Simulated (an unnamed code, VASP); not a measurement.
# Cross-check of BN between VASP and the unnamed code, part 2 of 3

Wanted: the spread between two codes on one cell, functional and k mesh. The structure shown comes from an earlier run, which isn't shown and may have moved the atoms alone.

VASP 6.6.1 and the unnamed code.

So far: Starting point; the unnamed code: elastic constants, LDA, pair 1.

**3. VASP: elastic constants, LDA, pair 1**

Level of this step: LDA; plane waves and PAW (B, N) (VASP).

The same cell, functional (in two slightly different forms), mesh and smearing now go to VASP, with its own data sets.

Lines of VASP's logs that name or quote its potential files are left out.

File INCAR:

```
SYSTEM = BN
PREC = Accurate
ENCUT = 600
EDIFF = 1E-08
NELM = 120
ISMEAR = 0
SIGMA = 0.02
LREAL = .FALSE.
ALGO = Normal
GGA = CA
NBANDS = 14
LORBIT = 11
LWAVE = .FALSE.
LCHARG = .FALSE.
ISIF = 3
IBRION = 6
NFREE = 2
POTIM = 0.015
NSW = 1
LASPH = .TRUE.
GGA_COMPAT = .FALSE.
EFERMI = MIDGAP
KPAR = 2
```

File POSCAR:

```
BN
1.0
    2.5345744943      0.0000000000      0.0000000000
   -1.2672872472      2.1950058999      0.0000000000
    0.0000000000      0.0000000000      4.9276331326
B N
2 2
Direct
    0.3333333333      0.6666666667      0.2500000000
    0.6666666667      0.3333333333      0.7500000000
    0.3333333333      0.6666666667      0.7500000000
    0.6666666667      0.3333333333      0.2500000000
```

File KPOINTS:

```
Automatic mesh
0
Gamma
2 2 2
0 0 0
```

PAW data sets: B and N (LDA family, release 64).

Command:

```console
> mpirun -np 2 vasp_std
```

Some long numbers in the logs are rounded to 6 decimals here.

Log:

```text
[banner, memory and clock lines left out]
running    2 mpi-ranks, on    1 nodes
 distrk:  each k-point on    1 cores,    2 groups
 distr:  one band on    1 cores,    1 groups

 POSCAR found type information on POSCAR B N
 POSCAR found :  2 types and       4 ions
 LDA part: xc-table for (Slater(with rela. corr.)+CA(PZ))
 , standard interpolation
 POSCAR, INCAR and KPOINTS ok, starting setup
 FFT: planning ... GRIDC
 FFT: planning ... GRID_SOFT
 FFT: planning ... GRID
 WAVECAR not read
 entering main loop
       N       E                     dE             d eps       ncg     rms          rms(c)
DAV:   1     0.477463239876E+02    0.47746E+02   -0.91461E+03   112   0.123E+03
DAV:   2    -0.370834912875E+02   -0.84830E+02   -0.80313E+02   158   0.239E+02
DAV:   3    -0.395912937543E+02   -0.25078E+01   -0.25006E+01   136   0.414E+01
[... 6 lines left out ...]
DAV:  10    -0.358005759158E+02    0.11619E-03   -0.53439E-04   136   0.210E-01    0.213E-02
DAV:  11    -0.358005800044E+02   -0.40887E-05   -0.10809E-05   136   0.333E-02    0.146E-02
DAV:  12    -0.358005798541E+02    0.15031E-06   -0.29366E-06   130   0.135E-02    0.156E-03
DAV:  13    -0.358005798330E+02    0.21132E-07   -0.14471E-07   142   0.311E-03    0.435E-04
DAV:  14    -0.358005798338E+02   -0.84742E-09   -0.25992E-09    98   0.430E-04
   1 F= -.35800580E+02 E0= -.35800580E+02  d E =0.000000E+00
[... from here on, the cycles between the ionic steps are left out ...]
   2 F= -.35780692E+02 E0= -.35780692E+02  d E =0.000000E+00
   3 F= -.35774535E+02 E0= -.35774535E+02  d E =0.000000E+00
  12 F= -.35799537E+02 E0= -.35799537E+02  d E =0.000000E+00
  13 F= -.35799537E+02 E0= -.35799537E+02  d E =0.000000E+00
  14 F= -.35795827E+02 E0= -.35795827E+02  d E =0.000000E+00
  15 F= -.35795827E+02 E0= -.35795827E+02  d E =0.000000E+00
  16 F= -.35799730E+02 E0= -.35799730E+02  d E =0.000000E+00
  17 F= -.35799730E+02 E0= -.35799730E+02  d E =0.000000E+00
  18 F= -.35795487E+02 E0= -.35795487E+02  d E =0.000000E+00
  19 F= -.35795487E+02 E0= -.35795487E+02  d E =0.000000E+00
  20 F= -.35799257E+02 E0= -.35799257E+02  d E =0.000000E+00
 Finite differences progress:
  Degree of freedom:  10/ 10
  Displacement:        1/  2
  Total:              19/ 20
 bond charge predicted
       N       E                     dE             d eps       ncg     rms          rms(c)
DAV:   1    -0.358012299427E+02   -0.19729E-02   -0.37525E+00   112   0.151E+01    0.274E-01
DAV:   2    -0.357999655809E+02    0.12644E-02   -0.18775E-02   154   0.131E+00    0.165E-01
DAV:   3    -0.357992402854E+02    0.72530E-03   -0.17549E-03   136   0.414E-01    0.401E-02
DAV:   4    -0.357992577012E+02   -0.17416E-04   -0.35053E-04   142   0.137E-01    0.156E-02
DAV:   5    -0.357992570941E+02    0.60706E-06   -0.36395E-06   142   0.168E-02    0.662E-03
DAV:   6    -0.357992570299E+02    0.64277E-07   -0.61858E-07   136   0.700E-03    0.123E-03
DAV:   7    -0.357992570205E+02    0.93637E-08   -0.66245E-08   136   0.235E-03
  21 F= -.35799257E+02 E0= -.35799257E+02  d E =0.000000E+00
 Finite differences progress:
  Degree of freedom:  10/ 10
  Displacement:        2/  2
  Total:              20/ 20
```

From OUTCAR (step 3):

```text
ion  position               nearest neighbor table
   1  0.333  0.667  0.250-   4 1.46   4 1.46   4 1.46
   2  0.667  0.333  0.750-   3 1.46   3 1.46   3 1.46
   3  0.333  0.667  0.750-   2 1.46   2 1.46   2 1.46
   4  0.667  0.333  0.250-   1 1.46   1 1.46   1 1.46

  LATTYP: Found a hexagonal cell.
 ALAT       =     2.5345744943
 C/A-ratio  =     1.9441658328

 Subroutine GETGRP returns: Found 24 space group operations
 (whereof 12 operations were pure point group operations)

The static configuration has the point symmetry D_3d.
 The point group associated with its full space group is D_6h.

 Found      4 irreducible k-points:

   k-points           NKPTS =      4   k-points in BZ     NKDIM =      4   number of bands    NBANDS=     14

   dimension x,y,z NGX =    20 NGY =   20 NGZ =   40
   dimension x,y,z NGXF=    40 NGYF=   40 NGZF=   80

   ENCUT  =  600.0 eV  44.10 Ry    6.64 a.u.   5.06  5.06  9.84*2*pi/ulx,y,z

   NELECT =      16.0000    total number of electrons

 k-points in reciprocal lattice and weights: Automatic mesh
   0.00000000  0.00000000  0.00000000       0.125
   0.50000000  0.00000000  0.00000000       0.375
   0.00000000  0.00000000  0.50000000       0.125
   0.50000000  0.00000000  0.50000000       0.375

 average (electrostatic) potential at core
       1 -31.7038       2 -31.7044       3 -61.4983       4 -61.4984

 E-fermi :   7.1716

 k-point     1 :       0.0000    0.0000    0.0000
  band No.  band energies     occupation
    ...
      4       3.4363      2.00000
      5       3.4363      2.00000
      6       3.9568      2.00000
      7       3.9568      2.00000
      8       4.1938      2.00000
      9      13.4685      0.00000
     10      15.5071      0.00000
     11      15.5071      0.00000
     12      16.5227      0.00000
     13      16.5227      0.00000
    ...

 k-point     2 :       0.5000    0.0000    0.0000
  band No.  band energies     occupation
    ...
      4      -3.4520      2.00000
      5       0.5543      2.00000
      6       1.3069      2.00000
      7       1.7494      2.00000
      8       4.7915      2.00000
      9       9.7581      0.00000
     10      13.0145      0.00000
     11      13.5392      0.00000
     12      15.1028      0.00000
     13      19.7101      0.00000
    ...

 k-point     3 :       0.0000    0.0000    0.5000
  band No.  band energies     occupation
    ...
      4       0.0929      2.00000
      5       3.6844      2.00000
      6       3.6844      2.00000
      7       3.6968      2.00000
      8       3.6969      2.00000
      9      15.9588      0.00000
     10      15.9588      0.00000
     11      15.9786      0.00000
     12      15.9786      0.00000
     13      16.4290      0.00000
    ...

  Total        0.1526336      0.1526336     -0.0573123     -0.0000000      0.0000000      0.0000000
  in kB        8.9203414      8.9203414     -3.3494933     -0.0000000      0.0000000      0.0000000
  external PRESSURE =       4.8303965 kB  Pullay stress =       0.0000000 kB

  energy-cutoff  :      600.00
  volume of cell :       27.41
      direct lattice vectors                 reciprocal lattice vectors
     2.534574494  0.000000000  0.000000000     0.394543543  0.227789821  0.000000000
    -1.267287247  2.195005900  0.000000000     0.000000000  0.455579641  0.000000000
     0.000000000  0.000000000  4.927633133     0.000000000  0.000000000  0.202937186

 POSITION                                       TOTAL-FORCE (eV/Angst)
 -----------------------------------------------------------------------------------
     -0.00000      1.46334      1.23191         0.000000     -0.000000      0.094497
      1.26729      0.73167      3.69572        -0.000000     -0.000000     -0.124327
     -0.00000      1.46334      3.68072         0.000000      0.000000      0.176226
      1.26729      0.73167      1.23191        -0.000000     -0.000000     -0.146397
 -----------------------------------------------------------------------------------
    total drift:                               -0.000000      0.000000     -0.000003

  FREE ENERGIE OF THE ION-ELECTRON SYSTEM (eV)
  ---------------------------------------------------
  free  energy   TOTEN  =       -35.7992570205 eV

  energy  without entropy=      -35.7992570205  energy(sigma->0) =      -35.79925702

  SYMMETRIZED ELASTIC MODULI (kBar)
 Direction    XX          YY          ZZ          XY          YZ          ZX
 --------------------------------------------------------------------------------
 XX       11919.5166   1690.4470    264.4087     -0.0000      0.0000     -0.0000
 YY        1690.4470  11919.5166    264.4087     -0.0000      0.0000      0.0000
 ZZ         264.4087    264.4087   1445.7849     -0.0000     -0.0000      0.0000
 XY          -0.0000     -0.0000     -0.0000   5114.5348     -0.0000      0.0000
 YZ          -0.0000      0.0000      0.0000     -0.0000    534.9759     -0.0000
 ZX           0.0000      0.0000      0.0000     -0.0000     -0.0000    534.9760
 --------------------------------------------------------------------------------

 Eigenvectors and eigenvalues of the dynamical matrix
 ----------------------------------------------------

   1 f  =   41.871770 THz   263.088092 2PiTHz 1396.691917 cm-1   173.167650 meV
             X         Y         Z           dx          dy          dz
     -0.000000  1.463337  1.231908     0.192537   -0.478707   -0.000000
      1.267287  0.731669  3.695725    -0.192537    0.478707    0.000000
     -0.000000  1.463337  3.695725     0.180418   -0.448573    0.000000
      1.267287  0.731669  1.231908    -0.180418    0.448573    0.000000

   2 f  =   41.871770 THz   263.088092 2PiTHz 1396.691917 cm-1   173.167650 meV
             X         Y         Z           dx          dy          dz
     -0.000000  1.463337  1.231908    -0.478707   -0.192537    0.000000
      1.267287  0.731669  3.695725     0.478707    0.192537    0.000000
     -0.000000  1.463337  3.695725    -0.448573   -0.180418   -0.000000
      1.267287  0.731669  1.231908     0.448573    0.180418   -0.000000

   3 f  =   41.221624 THz   259.003101 2PiTHz 1375.005363 cm-1   170.478861 meV
             X         Y         Z           dx          dy          dz
     -0.000000  1.463337  1.231908     0.198208   -0.492809   -0.000000
      1.267287  0.731669  3.695725     0.198208   -0.492809   -0.000000
     -0.000000  1.463337  3.695725    -0.174166    0.433034    0.000000
      1.267287  0.731669  1.231908    -0.174166    0.433034   -0.000000

   4 f  =   41.221624 THz   259.003101 2PiTHz 1375.005363 cm-1   170.478861 meV
             X         Y         Z           dx          dy          dz
     -0.000000  1.463337  1.231908     0.492809    0.198208   -0.000000
      1.267287  0.731669  3.695725     0.492809    0.198208   -0.000000
     -0.000000  1.463337  3.695725    -0.433034   -0.174166   -0.000000
      1.267287  0.731669  1.231908    -0.433034   -0.174166   -0.000000

   5 f  =   25.069369 THz   157.515488 2PiTHz  836.224124 cm-1   103.678531 meV
             X         Y         Z           dx          dy          dz
     -0.000000  1.463337  1.231908     0.000000    0.000000    0.464956
      1.267287  0.731669  3.695725    -0.000000   -0.000000   -0.464956
     -0.000000  1.463337  3.695725     0.000000    0.000000    0.532744
      1.267287  0.731669  1.231908     0.000000    0.000000   -0.532744

   6 f  =    8.937783 THz    56.157748 2PiTHz  298.132358 cm-1    36.963685 meV
             X         Y         Z           dx          dy          dz
     -0.000000  1.463337  1.231908    -0.000000    0.000000    0.531552
      1.267287  0.731669  3.695725     0.000000   -0.000000    0.531552
     -0.000000  1.463337  3.695725     0.000000   -0.000000   -0.466317
      1.267287  0.731669  1.231908    -0.000000    0.000000   -0.466317

   7 f  =    6.598734 THz    41.461068 2PiTHz  220.110071 cm-1    27.290158 meV
             X         Y         Z           dx          dy          dz
     -0.000000  1.463337  1.231908    -0.000000    0.000000    0.532744
      1.267287  0.731669  3.695725     0.000000   -0.000000   -0.532744
     -0.000000  1.463337  3.695725     0.000000   -0.000000   -0.464956
      1.267287  0.731669  1.231908    -0.000000    0.000000    0.464956

   8 f  =    6.152111 THz    38.654852 2PiTHz  205.212327 cm-1    25.443074 meV
             X         Y         Z           dx          dy          dz
     -0.000000  1.463337  1.231908     0.180410   -0.448577    0.000000
      1.267287  0.731669  3.695725    -0.180410    0.448577   -0.000000
     -0.000000  1.463337  3.695725    -0.192529    0.478711   -0.000000
      1.267287  0.731669  1.231908     0.192529   -0.478711    0.000000

   9 f  =    6.152111 THz    38.654852 2PiTHz  205.212327 cm-1    25.443074 meV
             X         Y         Z           dx          dy          dz
     -0.000000  1.463337  1.231908    -0.448577   -0.180410    0.000000
      1.267287  0.731669  3.695725     0.448577    0.180410   -0.000000
     -0.000000  1.463337  3.695725     0.478711    0.192529   -0.000000
      1.267287  0.731669  1.231908    -0.478711   -0.192529    0.000000

  10 f/i=    0.000498 THz     0.003126 2PiTHz    0.016596 cm-1     0.002058 meV
             X         Y         Z           dx          dy          dz
     -0.000000  1.463337  1.231908    -0.435941   -0.166758    0.000000
      1.267287  0.731669  3.695725    -0.435941   -0.166758    0.000000
     -0.000000  1.463337  3.695725    -0.496117   -0.189777    0.000000
      1.267287  0.731669  1.231908    -0.496117   -0.189777    0.000000

  11 f/i=    0.000498 THz     0.003126 2PiTHz    0.016596 cm-1     0.002058 meV
             X         Y         Z           dx          dy          dz
     -0.000000  1.463337  1.231908    -0.166758    0.435941   -0.000000
      1.267287  0.731669  3.695725    -0.166758    0.435941   -0.000000
     -0.000000  1.463337  3.695725    -0.189777    0.496117   -0.000000
      1.267287  0.731669  1.231908    -0.189777    0.496117   -0.000000

  12 f/i=    0.007324 THz     0.046019 2PiTHz    0.244308 cm-1     0.030290 meV
             X         Y         Z           dx          dy          dz
     -0.000000  1.463337  1.231908     0.000000   -0.000000   -0.466317
      1.267287  0.731669  3.695725     0.000000   -0.000000   -0.466317
     -0.000000  1.463337  3.695725     0.000000   -0.000000   -0.531552
      1.267287  0.731669  1.231908     0.000000   -0.000000   -0.531552

 ELASTIC MODULI CONTR FROM IONIC RELAXATION (kBar)
 Direction    XX          YY          ZZ          XY          YZ          ZX
 --------------------------------------------------------------------------------
 XX        -527.2511    527.2511     -0.0000      0.0000      0.0000     -0.0000
 YY         527.2511   -527.2511      0.0000      0.0000      0.0000      0.0000
 ZZ          -0.0000      0.0000     -0.0000      0.0000      0.0000     -0.0000
 XY           0.0000      0.0000      0.0000   -527.2511      0.0000      0.0000
 YZ           0.0000      0.0000      0.0000      0.0000      0.0000      0.0000
 ZX          -0.0000      0.0000     -0.0000      0.0000      0.0000     -0.0000
 --------------------------------------------------------------------------------

 TOTAL ELASTIC MODULI (kBar)
 Direction    XX          YY          ZZ          XY          YZ          ZX
 --------------------------------------------------------------------------------
 XX       11392.2654   2217.6981    264.4087     -0.0000      0.0000     -0.0000
 YY        2217.6981  11392.2654    264.4087     -0.0000      0.0000      0.0000
 ZZ         264.4087    264.4087   1445.7849     -0.0000     -0.0000     -0.0000
 XY          -0.0000     -0.0000     -0.0000   4587.2837     -0.0000      0.0000
 YZ          -0.0000      0.0000      0.0000     -0.0000    534.9759     -0.0000
 ZX          -0.0000      0.0000     -0.0000     -0.0000     -0.0000    534.9760
 --------------------------------------------------------------------------------

 total charge
# of ion       s       p       d       tot
------------------------------------------
    1        0.665   1.420   0.000   2.085
    2        0.665   1.420   0.000   2.085
    3        1.174   2.824   0.000   3.998
    4        1.174   2.824   0.000   3.998
--------------------------------------------------
tot          3.679   8.487   0.000  12.166

[... 1 further part left out ...]
```

CONTCAR:

```
BN
   1.00000000000000
     2.5345744943000001    0.0000000000000000    0.0000000000000000
    -1.2672872472000001    2.1950058998999999    0.0000000000000000
     0.0000000000000000    0.0000000000000000    4.9276331325999996
  B               N
     2     2
Direct
     0.3333333332999970    0.6666666667000030    0.2500000000000000
     0.6666666667000030    0.3333333332999970    0.7500000000000000
     0.3333333332999970    0.6666666667000030    0.7469559422147797
     0.6666666667000030    0.3333333332999970    0.2500000000000000
```

Levels, forces or a CONTCAR printed for this step are those of its last displaced cell, not of the structure at rest.

**4. Differences**

Known differences besides the potentials themselves: the two LDA forms differ slightly; the cutoff is 420 eV in the unnamed code and 600 eV in VASP; VASP's log shows a relativistic correction to its local exchange, the unnamed code's none; VASP takes each elastic constant from one size of strain, the unnamed code from those that its log lists. Total energies have different zeros and are not compared.

Compared:

| quantity | unnamed code | VASP | difference |
| --- | --- | --- | --- |
| C11 (GPa) | 1125.5 | 1139.2 | -1.20 % |
| C22 (GPa) | 1125.5 | 1139.2 | -1.20 % |
| C33 (GPa) | 155.3 | 144.6 | +7.40 % |
| C12 (GPa) | 214.3 | 221.8 | -3.36 % |
| C13 (GPa) | 29.0 | 26.4 | +9.60 % |
| C23 (GPa) | 29.0 | 26.4 | +9.60 % |
| C44 (GPa) | 55.0 | 53.5 | +2.85 % |
| C55 (GPa) | 55.0 | 53.5 | +2.85 % |
| C66 (GPa) | 455.6 | 458.7 | -0.68 % |

**5. The unnamed code: elastic constants, LDA, pair 2**

Elastic constants are differences of stresses under small strains, so they test the stress and the mesh. The cell compared in this pair holds 34.87 Å³, against 27.41 Å³ for the pair before.

The structure shown comes from an earlier run, which isn't shown and may have moved the atoms alone.

File input.yaml:

```yaml
crystal:
  lattice:
    - [2.4888897256, 0.0, 0.0]
    - [-1.2444448628, 2.1554417296, 0.0]
    - [0.0, 0.0, 6.4991072817]
  atoms:
    - { symbol: B, position: [0.3333333333, 0.6666666667, 0.25] }
    - { symbol: B, position: [0.6666666667, 0.3333333333, 0.75] }
    - { symbol: "N", position: [0.3333333333, 0.6666666667, 0.75] }
    - { symbol: "N", position: [0.6666666667, 0.3333333333, 0.25] }
kpoints:
  mp_grid: { grid: [6, 6, 2] }
hamiltonian:
  xc: lda
scf:
  occupations: { method: gaussian, width: 0.02 }
output:
  forces: true
  stress: true
  eigenvalues: true
elastic:
  mode: relaxed_ion
  stencil: two_point
```

Command:

```console
> dft run input.yaml --threads 4 --pin off --max-ram 8192MiB --backend cpu --events-out ev --progress --plain --runs-dir out
```

Log:

```text
[...]
Crystal: 4 atoms, lattice volume = 34.865 Å³
Basis set: ecut = 420 eV, 663 PW (Γ)
Bands: 12, of which v1, the nominal top of the filled ones, is band 8 counted from 1 (7 counted from 0)
Symmetry: 24 space group operations
[...]
k-points: 14 of 72
[...]
2.000e-3       0.0670       -1052.6917217       5    2795    700   relax 0 steps, max|allowed force component| 5.93e-16 eV/Å
[...]
δ    σ_23 (GPa)             F (eV)   n_scf  n_hpsi   n_pw
    -2.000e-3      -0.0059       -1052.6915484       6    4610    696   relax 1 steps, max|allowed force component| 1.54e-5 eV/Å
     2.000e-3       0.0059       -1052.6915484       6    4629    696   relax 1 steps, max|allowed force component| 1.78e-5 eV/Å
[key lines of the parts left out:]
SCF converged after 9 iterations
Free energy (F): -1052.691411 eV
Fermi energy:    6.840683 eV
P = ⅓ Tr σ = -0.0054 GPa (-0.054 kbar)
```

The job ended after 4 s (4 threads of Intel Xeon Platinum 8259CL at 2.50GHz (Skylake/Cascade Lake), shared host; peak memory 0.34 GiB).

**Going back: too coarse a k mesh for elastic constants**

The elastic constants of VASP's elastic run in step 3 come from a 2×2×2 mesh. They are small differences of stresses, which magnify any error of sampling. VASP doesn't warn of that.

Below, "first run" is VASP's elastic run in step 3. The reruns have denser meshes. The cell needs mending first: a single point on a 22×22×10 mesh shows a stress of up to 26.3 GPa on it. It is relaxed there (ISIF = 3; 3 runs), which takes its volume from 6.85 to 8.66 Å³ an atom, and the series runs on that cell. The relaxation frees the cell's shape and the atoms too, within their symmetry. So the new constants are those of the relaxed structure (space group No. 194), which lies 0.140 eV an atom below the first run's on that mesh, and needn't be the material's lowest. Changes from the first run's INCAR to the rerun's:

```diff
-KPAR = 2
+KPAR = 4
```

The rerun's KPOINTS:

```
Automatic mesh
0
Gamma
14 14 6
0 0 0
```

KPAR sets how the ranks divide the work, and VASP may round the number of bands up to suit it. The runs side by side:

| run | k mesh | volume (Å³/atom) | C11 (GPa) | C33 (GPa) | C44 (GPa) | C66 (GPa) |
| --- | --- | --- | --- | --- | --- | --- |
| first run | 2×2×2 | 6.85 | 1139.2 | 144.6 | 53.5 | 458.7 |
| the same again | 2×2×2 | 6.85 | 1139.2 | 144.6 | 53.5 | 458.7 |
| test | 10×10×4 | 8.66 | 921.5 | 29.3 | 5.5 | 351.1 |
| rerun | 14×14×6 | 8.66 | 921.5 | 29.3 | 5.5 | 351.1 |

The last two rows agree within 0.1 GPa, so the tabulated values have converged to about that. The first run was on 2 MPI ranks of Intel Xeon Platinum 8488C (Sapphire Rapids), shared host. The later ones used another build of VASP 6.6.1, on AMD EPYC (Zen 3 and Zen 4) in virtual machines on shared hosts.

C11 goes from 1139.2 to 921.5 GPa (-19.1 %), C33 goes from 144.6 to 29.3 GPa, C44 goes from 53.5 to 5.5 GPa and C66 goes from 458.7 to 351.1 GPa (-23.5 %). The first constants, modes and cell are no properties of BN. The unnamed code's run of that pair had the same setting and wasn't repeated, so the pair only shows how the two programs differ on such a set-up.

(Part 2 of 3 ends here.)

[Lines on the potential files, build, host, timing and source positions are cut from VASP's logs without a mark.]

[Logs are printed without paths, hosts, clocks, repeated set-up lines and the standing remarks that a program may print on its own settings, such as how far it seeks lower states.]

[Hosts, paths, dates, database ids (printed as entryN), source tags and the programs' standing remarks are cut or masked in the printed files.]

[VASP runs that did not converge can be left out without a line of their own.]
